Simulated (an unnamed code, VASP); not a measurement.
**Ba2CaMoO6: VASP beside the unnamed code**

Wanted: the spread between two codes on one cell, functional and k mesh. The cell is taken from a series of runs on this material, whose earlier steps may have relaxed, scaled, displaced or heated it; both programs get it as it stands.

Method: plane waves, with VASP 6.6.1 beside it; G0W0 gap at LDA, in the unnamed code.

### 1. The structure

The structure is cubic, space group Fm-3m (No. 225). Conventional cell: a = 8.380 Å, b = 8.380 Å, c = 8.380 Å, α = 90.00°, β = 90.00°, γ = 90.00°. Nearest to Ba lie 12 O at 2.97 Å. Ca has 6 O at 2.28 Å nearest. Mo has 6 O at 1.91 Å nearest. O has 1 Mo at 1.91 Å and 1 Ca at 2.28 Å and 4 Ba at 2.97 Å nearest. Farther neighbours and most contacts between anions are not listed.

### 2. The unnamed code: G0W0 gap, LDA

The unnamed code runs on its default PAW (the set named soft_2) files.

Quasiparticle shifts depend on high empty states and on the cores, so they are the hardest test of two PAW sets.

Contents of input.yaml:

```yaml
crystal:
  lattice:
    - [0.0, 4.1900565, 4.1900565]
    - [4.1900565, 0.0, 4.1900565]
    - [4.1900565, 4.1900565, 0.0]
  atoms:
    - { symbol: Ba, position: [0.25, 0.25, 0.25] }
    - { symbol: Ba, position: [0.75, 0.75, 0.75] }
    - { symbol: Ca, position: [0.0, 0.0, 0.0] }
    - { symbol: Mo, position: [0.5, 0.5, 0.5] }
    - { symbol: O, position: [0.72814, 0.27186, 0.27186] }
    - { symbol: O, position: [0.27186, 0.72814, 0.27186] }
    - { symbol: O, position: [0.27186, 0.72814, 0.72814] }
    - { symbol: O, position: [0.72814, 0.27186, 0.72814] }
    - { symbol: O, position: [0.27186, 0.27186, 0.72814] }
    - { symbol: O, position: [0.72814, 0.72814, 0.27186] }
kpoints:
  mp_grid: { grid: [2, 2, 2] }
hamiltonian:
  xc: lda
scf:
  occupations: { method: fixed }
gw:
  n_empty_bands: 179
  ecut_chi: 141.5
  qp_bands: [v2, c2]
  qp_kpoints: [[0.0, 0.0, 0.0], [0.5, 0.5, 0.0]]
  screening: { model: contour_deformation }
```

The run is started by

```console
> dft run input.yaml --threads 4 --pin off --max-ram 14745MiB --backend cpu --events-out ev --progress --plain --runs-dir out
```

Numbers of over 12 decimals in the logs are rounded to 6 here.

Log:

```text
Engine: dft, aarch64-unknown-linux-gnu
Pseudopotentials: kind: paw
Pseudopotential: Ba, paw, valence charge 10, recommended cutoff 420 eV (normal), Ba.paw
Pseudopotential: Ca, paw, valence charge 10, recommended cutoff 420 eV (normal), Ca.paw
Pseudopotential: Mo, paw, valence charge 14, recommended cutoff 420 eV (normal), Mo.paw
[... 3 lines left out ...]
  correlation = pw_c
Crystal: 10 atoms, lattice volume = 147.126 Å³
Basis set: ecut = 420 eV, 2891 PW (Γ)
Bands: 50, of which v1, the nominal top of the filled ones, is band 40 counted from 1 (39 counted from 0)
Symmetry: 48 space group operations
Space group: Fm-3m (ITA 225), of the structure as read, at distance tolerance 5.3e-5 Å
k-points: 3 of 8
Non-local potential: Ba, projectors of the file, l = 0: 3, l = 1: 2, l = 2: 2, l = 3: 2
Non-local potential: Ca, projectors of the file, l = 0: 3, l = 1: 2, l = 2: 2
Non-local potential: Mo, projectors of the file, l = 0: 3, l = 1: 2, l = 2: 2, l = 3: 1
Non-local potential: O, projectors of the file, l = 0: 2, l = 1: 2, l = 2: 1
PAW form: soft (Blöchl's): semilocal exchange-correlation on the pseudo side does not see the compensation charge
PAW frozen core: Ba, regenerated for the run's functional, and the local potential with it (the file was generated under x = pbe(κ = 0.804, μ = 0.219515), c = pbe(β = 0.066725))
PAW frozen core: Ca, regenerated for the run's functional, and the local potential with it (the file was generated under x = pbe(κ = 0.804, μ = 0.219515), c = pbe(β = 0.066725))
PAW frozen core: Mo, regenerated for the run's functional, and the local potential with it (the file was generated under x = pbe(κ = 0.804, μ = 0.219515), c = pbe(β = 0.066725))
PAW frozen core: O, regenerated for the run's functional, and the local potential with it (the file was generated under x = pbe(κ = 0.804, μ = 0.219515), c = pbe(β = 0.066725))
PAW one-centre angular grid: Ba, 194 points (default); XC on 64 Gauss nodes
PAW one-centre angular grid: Ca, 110 points (default); XC on 64 Gauss nodes
PAW one-centre angular grid: Mo, 590 points (default); XC on 64 Gauss nodes
PAW one-centre angular grid: O, 110 points (default); XC on 64 Gauss nodes
Initial density: superposition of atomic densities (neutral atoms: chi_scale 0, normalization atom), corrected by the library's trained network
Initial wavefunctions: pseudopotential atomic-orbital guess
Functional: x = slater, c = lda
SCF iter   1: F=—  HF=-21519.139248 eV  |F-HF|=—  |Δ(HF+E_count)|=         —  Δρ=1.46e-2  dr2=2.86e-1  ethr=1.77e-3  ⟨swp⟩=4.7  Hψ=557  notcnv=0  defer=21
preconditioner: auto → Resta (q_TF=auto, 2.465 Å⁻¹)  ε∞=4.7  [insulator: Δε(μ)=1.929 eV  Ē_g=12.903 eV  n_scr=26 (ndim 8)  ℏωp=24.9 eV  f_vac=0.000  ε∞_Penn≈4.7]
SCF iter   2: F=—  HF=-21519.080025 eV  |F-HF|=—  |Δ(HF+E_count)|=   5.92e-2  Δρ=5.84e-3  dr2=4.89e-2  ethr=3.58e-4  ⟨swp⟩=2.3  Hψ=251  notcnv=0  defer=21
SCF iter   3: F=—  HF=-21519.071218 eV  |F-HF|=—  |Δ(HF+E_count)|=   8.81e-3  Δρ=2.20e-3  dr2=5.03e-3  ethr=6.12e-5  ⟨swp⟩=2.3  Hψ=270  notcnv=0  defer=21
SCF iter   4: F=—  HF=-21519.070096 eV  |F-HF|=—  |Δ(HF+E_count)|=   1.12e-3  Δρ=7.92e-4  dr2=6.77e-4  ethr=6.29e-6  ⟨swp⟩=3.0  Hψ=262  notcnv=0  defer=20
SCF iter   5: F=—  HF=-21519.069961 eV  |F-HF|=—  |Δ(HF+E_count)|=   1.35e-4  Δρ=1.16e-4  dr2=1.45e-5  ethr=8.46e-7  ⟨swp⟩=2.0  Hψ=226  notcnv=0  defer=16
SCF iter   6: F=—  HF=-21519.069964 eV  |F-HF|=—  |Δ(HF+E_count)|=   2.98e-6  Δρ=1.83e-5  dr2=5.06e-7  ethr=1.82e-8  ⟨swp⟩=2.0  Hψ=211  notcnv=0  defer=16
SCF iter   7: F=-21519.069964 eV  HF=-21519.069964 eV  |F-HF|=1.37e-9  |Δ(HF+E_count)|=   1.79e-7  Δρ=2.80e-6  dr2=1.01e-8  ethr=1.25e-10  ⟨swp⟩=14.0  Hψ=763  notcnv=0
SCF 1 converged in 7 iterations: F = -21519.069964 eV  dr2 = 1.01e-8
  greatest PAW one-centre occupation: 0.999 electrons in one spin orbital (limit 2), on the Mo atom at site 3 (counted from 0), in its partial waves of l = 0
NSCF: frozen V_eff on 3 k-points
G₀W₀ screening: q 1/3
[... further progress lines ...]
NSCF: frozen V_eff on 1 k-points
NSCF: frozen V_eff on 1 k-points
SCF converged after 7 iterations
Free energy (F): -21519.069964 eV
Harris-Foulkes:  -21519.069964 eV  (|F-HF|=1.37e-9)
Internal energy: -21519.069964 eV  (E = F + TS)
E sigma→0 (E₀):  -21519.069964 eV
Fermi energy:    8.818683 eV
--- Per-component energies (eV) ---
  E_band       = -303.344321
  E_kinetic    = 2102.378884
  E_local      = -4697.437816  (includes V_loc(G=0)·N_el)
  E_nonlocal   = 627.968192
  E_hartree    = 1702.997634
  E_xc         = -1090.580419
  E_vxc        = -1235.165669  (∫ρ·V_xc dr)
  E_paw        = -14900.469428  (= ΣΔE_a)
  E_vpaw       = -507.098323  (= ΣTr[D̂ρ^β])
  E_aug_tail   = 0.014819  (compensation charges beyond the density's cutoff)
  E_ewald      = -5265.844372
  E_core_change = 1.902542  (= ΣΔE_core)
  E_smearing   = -0.000000  (= −TS)
  E_closure    = -0.000000  (closes the sum)
  Σ components = -21519.069964   (vs F -21519.069964, Δ=0.00e0)
--- Band table (eV) ---
  k-point 0: bands = [... 36 lower, 8.4936, 8.8187, 8.8187, 8.8187, 11.3343, 11.3343, 11.3343, 13.3081, ... 6 higher]
  k-point 1: bands = [... 36 lower, 8.0341, 8.3532, 8.3532, 8.5083, 11.6452, 11.7543, 11.7543, 15.0179, ... 6 higher]
  k-point 2: bands = [... 36 lower, 7.8061, 8.2861, 8.2861, 8.7710, 10.9275, 12.1374, 12.1374, 14.8096, ... 6 higher]
--- G₀W₀: contour deformation, 6 samples at zero and on the imaginary axis and 1 off it, 8 q-points, 179 empty bands' worth ---
  eigenvalues of the whole cell's RPA ε∞ on this k-mesh (on a slab, of 1 + 4πα/V) = 5.3465, 5.3465, 5.3465; static W/v taken at q = 0 is 0.187038
    ik  band        ε_KS         Σx   Σc(E_QP)       V_xc       Z   E_QP_lin       E_QP  E_QP is
     0    39      8.8187   -25.5628     4.9178   -20.6614  0.7178     8.8350     8.8350  root
     0    40      8.8187   -25.5628     4.9178   -20.6614  0.7178     8.8350     8.8350  root
     0    41     11.3343   -14.4312    -4.0916   -20.1126  0.7652    12.9777    12.9241  root
     0    42     11.3343   -14.4312    -4.0916   -20.1126  0.7652    12.9777    12.9241  root
     2    39      8.2861   -26.2872     4.9836   -21.2512  0.7285     8.2336     8.2337  root
     2    40      8.7710   -25.3924     4.8833   -20.5144  0.7182     8.7763     8.7763  root
     2    41     10.9275   -13.4112    -4.4198   -19.4111  0.7736    12.5587    12.5076  root
     2    42     12.1374   -16.5178    -4.3693   -22.5724  0.7435    13.8975    13.8227  root
```

It took 11 s on 4 threads of Arm Neoverse V1, shared host; peak memory 0.69 GiB.

### 3. VASP: G0W0 gap, LDA

The same cell, functional (in two slightly different forms) and mesh now go to VASP, with its own data sets.

Lines of VASP's logs that name or quote its potential files are left out.

The run reads the wave functions of an earlier VASP run, which isn't shown here.

Contents of INCAR:

```
SYSTEM = Ba2CaMoO6
PREC = Accurate
ENCUT = 440
ISMEAR = 0
SIGMA = 0.01
LREAL = .FALSE.
GGA = CA
NBANDS = 219
LASPH = .TRUE.
ALGO = EVGW0
NELMGW = 1
ENCUTGW = 141.5
NOMEGA = 64
PRECFOCK = Fast
NBANDSGW = 48
LWAVE = .FALSE.
LCHARG = .FALSE.
```

Contents of POSCAR:

```
Ba2CaMoO6
1.0
    0.0000000000      4.1900565000      4.1900565000
    4.1900565000      0.0000000000      4.1900565000
    4.1900565000      4.1900565000      0.0000000000
Ba Ca Mo O
2 1 1 6
Direct
    0.2500000000      0.2500000000      0.2500000000
    0.7500000000      0.7500000000      0.7500000000
    0.0000000000      0.0000000000      0.0000000000
    0.5000000000      0.5000000000      0.5000000000
    0.7281400000      0.2718600000      0.2718600000
    0.2718600000      0.7281400000      0.2718600000
    0.2718600000      0.7281400000      0.7281400000
    0.7281400000      0.2718600000      0.7281400000
    0.2718600000      0.2718600000      0.7281400000
    0.7281400000      0.7281400000      0.2718600000
```

Contents of KPOINTS:

```
Automatic mesh
0
Gamma
2 2 2
0 0 0
```

The projector-augmented-wave data sets are Ba_sv_GW, Ca_sv_GW, Mo_sv_GW and O_GW (LDA family, release 64).

The run is started by

```console
> export OMP_NUM_THREADS=4
> mpirun -np 1 vasp_std
```

Log:

```text
[banner, memory and clock lines left out]
running    1 mpi-ranks, on    1 nodes
 distrk:  each k-point on    1 cores,    1 groups
 distr:  one band on    1 cores,    1 groups
 Offloading initialized ...    1 GPUs detected
 POSCAR found type information on POSCAR BaCaMoO
 POSCAR found :  4 types and      10 ions
|                                                                             |
|           W    W    AA    RRRRR   N    N  II  N    N   GGGG   !!!           |
|           W    W   A  A   R    R  NN   N  II  NN   N  G    G  !!!           |
|           W    W  A    A  R    R  N N  N  II  N N  N  G       !!!           |
|           W WW W  AAAAAA  RRRRR   N  N N  II  N  N N  G  GGG   !            |
|           WW  WW  A    A  R   R   N   NN  II  N   NN  G    G                |
|           W    W  A    A  R    R  N    N  II  N    N   GGGG   !!!           |
|                                                                             |
|     The default for ENCUTGWSOFT is different in this version of VASP.       |
|     please manually set ENCUTGWSOFT =141.5 in the INCAR file.               |
|                                                                             |

 LDA part: xc-table for (Slater(with rela. corr.)+CA(PZ))
 , standard interpolation
 found WAVECAR, reading the header
 POSCAR, INCAR and KPOINTS ok, starting setup
 FFT: planning ... GRIDC
 FFT: planning ... GRID_SOFT
 FFT: planning ... GRID
 reading WAVECAR
 the WAVECAR file was read successfully
 initial charge from wavefunction

 The Fermi energy was updated, please check that it is located mid-gap
 values below the HOMO (VB) or above the LUMO (CB) will cause erroneous energies
 E-fermi :   5.4602

 calculate exact exchange contribution
 the WAVEDER file was read successfully
energies w=
    0.000    0.000    0.899    0.000    1.795    0.000    2.688    0.000
    3.575    0.000    4.454    0.000    5.324    0.000    6.185    0.000
    7.035    0.000    7.873    0.000    8.700    0.000    9.516    0.000
[... 10 lines left out ...]
   60.854    0.000   65.294    0.000   70.506    0.000   76.713    0.000
   84.233    0.000   93.530    0.000  105.314    0.000  120.724    0.000
  141.716    0.000  171.943    0.000  219.125    0.000  302.883    0.000
 responsefunction array rank=     588
 LDA part: xc-table for (Slater(with rela. corr.)+CA(PZ))
 , standard interpolation

 allocating  64 responsefunctions rank=   588
 shmem allocating  64 responsefunctions rank=   588
 response function shared by NCSHMEM nodes    1
 Doing            64  frequencies on each core in blocks of            64
NQ=   1    0.0000    0.0000    0.0000,
|.........|.........|.........|.........|.........|.........|.........|.........
 performed        177000 updates of chi_q(r,r)
[... 6 lines left out ...]
|.........|.........|.........|.........|.........|.........|.........|.........
 performed        720000 updates of chi_q(r,r)
 total number of BLAS operations       1863.50 Gflops
 resolving degeneracies of screened two electron integrals

 calculate QP shifts <psi_nk| G(iteration)W_0 |psi_nk>: iteration 1
 entering main loop
```

From OUTCAR (step 3):

```text
ion  position               nearest neighbor table
   1  0.250  0.250  0.250-
   2  0.750  0.750  0.750-
   3  0.000  0.000  0.000-   5 2.28   6 2.28   7 2.28   8 2.28   9 2.28  10 2.28
   4  0.500  0.500  0.500-   5 1.91   6 1.91   7 1.91   8 1.91   9 1.91  10 1.91
   5  0.728  0.272  0.272-   4 1.91   3 2.28
   6  0.272  0.728  0.272-   4 1.91   3 2.28
   7  0.272  0.728  0.728-   4 1.91   3 2.28
   8  0.728  0.272  0.728-   4 1.91   3 2.28
   9  0.272  0.272  0.728-   4 1.91   3 2.28
  10  0.728  0.728  0.272-   4 1.91   3 2.28

  LATTYP: Found a face centered cubic cell.
 ALAT       =     8.3801130000

 Subroutine GETGRP returns: Found 48 space group operations
 (whereof 48 operations were pure point group operations)

The static configuration has the point symmetry O_h .

 Found      3 irreducible k-points:

   k-points           NKPTS =      3   k-points in BZ     NKDIM =      8   number of bands    NBANDS=    219

   dimension x,y,z NGX =    42 NGY =   42 NGZ =   42
   dimension x,y,z NGXF=    84 NGYF=   84 NGZF=   84

   ENCUT  =  440.0 eV  32.34 Ry    5.69 a.u.  10.13 10.13 10.13*2*pi/ulx,y,z

   NELECT =      80.0000    total number of electrons

  energy-cutoff  :      440.00
  volume of cell :      147.13
      direct lattice vectors                 reciprocal lattice vectors
     0.000000000  4.190056500  4.190056500    -0.119330133  0.119330133  0.119330133
     4.190056500  0.000000000  4.190056500     0.119330133 -0.119330133  0.119330133
     4.190056500  4.190056500  0.000000000     0.119330133  0.119330133 -0.119330133

 k-points in reciprocal lattice and weights: Automatic mesh
   0.00000000  0.00000000  0.00000000       0.125
   0.50000000  0.00000000  0.00000000       0.500
   0.50000000  0.50000000  0.00000000       0.375

 E-fermi :   5.4602

 QP shifts <psi_nk| G(iteration)W_0 |psi_nk>: iteration 1
 for sc-GW calculations column KS-energies equals QP-energies in previous step
 and V_xc(KS)=  KS-energies - (<T + V_ion + V_H > + <T+V_H+V_ion>^1  + <V_x>^1)
 k-point   1 :       0.0000    0.0000    0.0000
  band No.  KS-energies  QP-energies   sigma(KS)   V_xc(KS)     V^pw_x(r,r')   Z            occupation Imag(sigma)
    ...
     37       4.0785       3.9934     -20.0402     -19.9239     -24.8439       0.7320       2.0000       0.3036
     38       4.4110       4.3521     -19.6230     -19.5415     -24.4456       0.7230       2.0000       0.3093
     39       4.4110       4.3521     -19.6230     -19.5415     -24.4456       0.7230       2.0000       0.3093
     40       4.4110       4.3521     -19.6230     -19.5415     -24.4456       0.7230       2.0000       0.3093
     41       6.9173       8.5626     -15.2827     -17.4364     -11.7791       0.7639       0.0000      -0.2005
     42       6.9173       8.5626     -15.2827     -17.4364     -11.7791       0.7639       0.0000      -0.2005
     43       6.9173       8.5626     -15.2827     -17.4364     -11.7791       0.7639       0.0000      -0.2005
     44       8.8904      10.0893      -8.6692     -10.1361      -4.8291       0.8172       0.0000      -0.1976
    ...

 k-point   2 :       0.5000    0.0000    0.0000
  band No.  KS-energies  QP-energies   sigma(KS)   V_xc(KS)     V^pw_x(r,r')   Z            occupation Imag(sigma)
    ...
     37       3.6184       3.5210     -19.2551     -19.1214     -24.0225       0.7286       2.0000       0.3289
     38       3.9465       3.8291     -18.8408     -18.6785     -23.5469       0.7232       2.0000       0.3215
     39       3.9465       3.8291     -18.8408     -18.6785     -23.5469       0.7232       2.0000       0.3215
     40       4.1003       3.9981     -19.1983     -19.0563     -24.0252       0.7201       2.0000       0.3216
     41       7.2300       8.9234     -16.1043     -18.3417     -12.3462       0.7569       0.0000      -0.2246
     42       7.3384       9.0076     -15.9876     -18.1922     -12.3501       0.7571       0.0000      -0.2212
     43       7.3384       9.0076     -15.9876     -18.1922     -12.3501       0.7571       0.0000      -0.2212
     44      10.6021      12.2715      -9.6436     -11.7193      -5.5242       0.8042       0.0000      -0.2294
    ...

 k-point   3 :       0.5000    0.5000    0.0000
  band No.  KS-energies  QP-energies   sigma(KS)   V_xc(KS)     V^pw_x(r,r')   Z            occupation Imag(sigma)
    ...
     37       3.3997       3.2476     -17.9473     -17.7373     -22.5679       0.7244       2.0000       0.3429
     38       3.8727       3.7487     -20.0642     -19.8953     -24.9387       0.7339       2.0000       0.3094
     39       3.8727       3.7487     -20.0642     -19.8953     -24.9387       0.7339       2.0000       0.3094
     40       4.3648       4.2951     -19.5095     -19.4131     -24.2952       0.7234       2.0000       0.3088
     41       6.5094       8.1463     -14.5570     -16.6791     -10.7009       0.7713       0.0000      -0.2071
     42       7.7229       9.4813     -17.1237     -19.4800     -13.4532       0.7462       0.0000      -0.2421
     43       7.7229       9.4813     -17.1237     -19.4800     -13.4532       0.7462       0.0000      -0.2421
     44      10.3995      11.9628     -12.1569     -14.1221      -8.1441       0.7955       0.0000      -0.2246
    ...
```

This run has no spin polarisation, so a moment on Mo, if there is one, isn't seen.

### 4. Comparison

Known differences besides the potentials themselves: the two LDA forms differ slightly; fixed occupations in the unnamed code, narrow Gaussian smearing in VASP; the cutoff is 420 eV in the unnamed code and 440 eV in VASP; VASP's log shows a relativistic correction to its local exchange, the unnamed code's none; the unnamed code integrates over frequency by contour deformation, VASP on a grid of NOMEGA points; the unnamed code's G0W0 levels solve the quasiparticle equation, VASP's are linearised. Total energies have different zeros and are not compared.

Compared:

```tsv
quantity	unnamed code	VASP	difference
G0W0 gap on the mesh (eV)	3.67	3.79	-0.12
Kohn-Sham gap under it (eV)	2.11	2.10	+0.01
```

### 5. Outcome

| Property | Result |
| --- | --- |
| difference in G0W0 gap on the mesh (G0W0 gap, LDA) | -0.12 eV |

In words: The difference in G0W0 gap on the mesh is -0.12 eV (G0W0 gap, LDA). Such differences can come from data sets, numerical settings and the points named under the comparisons, not from the functional's error against experiment.

### Going back to the frequency grid

One setting of VASP's run of step 3 needs a second look, although the log doesn't warn of it: the frequency grid. NOMEGA = 64 has to cover frequencies up to 303 eV, and near 10 eV its points are 0.80 eV apart. Unless CSHIFT is set, fewer frequencies also mean a wider broadening of the response, and a wide broadening shifts the quasiparticle levels.

The cure is more frequencies, with the end of the grid's dense part (OMEGAMAX) set by hand. CSHIFT is fixed as well, or the broadening would change with every grid. After a fresh ground state and empty bands, the GW step runs with these changes:

```diff
-NBANDS = 219
+NBANDS = 220
-NOMEGA = 64
+NOMEGA = 1536
+MAXMEM = 1400
+OMEGAMAX = 30
+CSHIFT = 0.2
```

MAXMEM only caps each rank's memory. NBANDS is rounded up to a multiple of the ranks. Started by `mpirun -np 22 vasp_std`, it gives these band edges in OUTCAR:

```text
 k-point   1 :       0.0000    0.0000    0.0000
  band No.  KS-energies  QP-energies   sigma(KS)   V_xc(KS)     V^pw_x(r,r')   Z            occupation Imag(sigma)
    ...
     40       4.4109       4.4127     -19.5398     -19.5423     -24.4459       0.7144       2.0000       0.0601
    ...
 k-point   3 :       0.5000    0.5000    0.0000
  band No.  KS-energies  QP-energies   sigma(KS)   V_xc(KS)     V^pw_x(r,r')   Z            occupation Imag(sigma)
    ...
     41       6.5098       8.0896     -14.6222     -16.6769     -10.7004       0.7689       0.0000      -0.0406
```

One finer run alone wouldn't show convergence, so it is part of a series:

| run | NOMEGA | OMEGAMAX (eV) | CSHIFT (eV) | spacing near 10 eV (eV) | gap (eV) |
| --- | --- | --- | --- | --- | --- |
| first run | 64 | default | default | 0.80 | 3.794 |
| the same again | 64 | default | default | 0.80 | 3.793 |
| test | 768 | 30 | 0.4 | 0.08 | 3.693 |
| test | 768 | 30 | 0.2 | 0.08 | 3.673 |
| rerun | 1536 | 30 | 0.2 | 0.04 | 3.677 |

Doubling the grid from 768 to 1536 points moves the gap by 4 meV. Halving the broadening from 0.4 to 0.2 eV moves it by 19 meV. The rerun is thus converged in the frequency integration to about 0.02 eV. Differences are taken before rounding. The first run was on 1 × NVIDIA H100 80GB HBM3 (shared with other runs) with 1 MPI rank × 4 threads of AMD EPYC 7R13 (Zen 3), shared host. The new runs used another build of VASP 6.6.1, on 22 MPI ranks of AMD EPYC (Zen 3) in a virtual machine, shared host.

The quasiparticle gap on this mesh is 3.68 eV, not 3.79 eV: the first grid put it 0.12 eV (3 %) too high. The GW correction to the starting gap is +1.58 eV in place of +1.70 eV. The smallest direct gap goes from 3.85 to 3.73 eV. Any other number that rests on VASP's first quasiparticle levels is still that of the coarse grid. The reruns keep the bands, response cutoff and k mesh of the first, so they say nothing about convergence in those.

Beside the unnamed code, whose run is unchanged:

| quantity (eV) | unnamed code | VASP, first | VASP, rerun | difference, first | difference, rerun |
| --- | --- | --- | --- | --- | --- |
| G0W0 gap | 3.67 | 3.79 | 3.68 | -0.12 | 0.00 |

The two programs' G0W0 gaps were 0.12 eV apart, and now agree to 0.01 eV. Most of the first difference came from VASP's frequency grid.

[Lines on the potential files, build, host, timing and source positions are cut from VASP's logs without a mark.]

[Logs are printed without paths, hosts, clocks, repeated set-up lines and the standing remarks that a program may print on its own settings, such as how far it seeks lower states.]

[Hosts, paths, dates, database ids (printed as entryN), source tags and the programs' standing remarks are cut or masked in the printed files.]
